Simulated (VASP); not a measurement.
Input of a VASP 6.6.1 run:

Contents of INCAR:

```
SYSTEM = CdTe
PREC = Accurate
ENCUT = 520
EDIFF = 1E-8
ISMEAR = 0
SIGMA = 0.01
LREAL = .False.
LASPH = .True.
NELM = 100
ALGO = Normal
ISIF = 2
LWAVE = .False.
LCHARG = .False.
METAGGA = R2SCAN
LMIXTAU = .True.
LCALCEPS = .True.
```

File KPOINTS:

```
regular mesh
0
Gamma
  6 6 6
  0 0 0
```

POSCAR

```
CdTe
1.0
    0.0000000000      3.2471555650      3.2471555650
    3.2471555650      0.0000000000      3.2471555650
    3.2471555650      3.2471555650      0.0000000000
Cd Te
1 1
Direct
    0.0000000000      0.0000000000      0.0000000000
    0.2500000000      0.2500000000      0.2500000000
```

Potentials or basis: VASP PAW PBE potentials, release 64 (Cd, Te).

Run with:

```sh
$ cat potpaw_PBE.64/Cd/POTCAR potpaw_PBE.64/Te/POTCAR > POTCAR
$ mpirun -np 1 vasp_std > vasp.out
```

(1) What does it give for the electronic dielectric tensor (diagonal)?

(2) Estimate the Born charges (mean of the diagonal).

(3) Predict the band gap on the k mesh.

Results:

(1) 7.25.

(2) Cd +2.19; Te -2.19 e.

(3) 1.25 eV.

Caveat: the cell differs from its parent crystal (strain -1.0%); spin-orbit coupling is left out, which moves the levels of the heavy elements.

The VASP run behind this (2 atoms in its input) took 36 min (wall time) on one MPI rank of Intel Xeon Platinum 8488C (Sapphire Rapids). The host was shared with other jobs.

Follow-up:

The output of the VASP run above holds a warning:

```
One or more components of EFIELD_PEAD are too large for comfort. In
all probability, you are too near to the onset of Zener tunneling.
Possible SOLUTIONS:
) Choose a smaller electric field.
) Use a less dense grid of k-points.
```

The finite field is too strong for this gap and k mesh. Near the onset of Zener tunnelling the polarised state is no longer stable, and the response needn't be linear. A weaker field also needs a tight EDIFF, as the signal shrinks with it.

The run was repeated with this line in the INCAR, and nothing else changed:

```
EFIELD_PEAD = 0.002 0.002 0.002
```

The warning no longer appears.

|  | first run | second run |
| --- | --- | --- |
| electronic dielectric constant, mean of the diagonal | 7.25 | 7.22 |
| largest Born charge in size, mean of the diagonal (e) | 2.19 | 2.22 |

With the change the largest Born charge rises by 0.03 e. The weaker field's signal is nearer the noise of the electronic convergence, so the difference is a guide to the uncertainty rather than a correction.

Both runs used VASP 6.6.1, the later one in a build with local bug fixes that don't change this comparison. The second took 16 min on one core of an Intel Xeon 6975P-C, on a shared host.
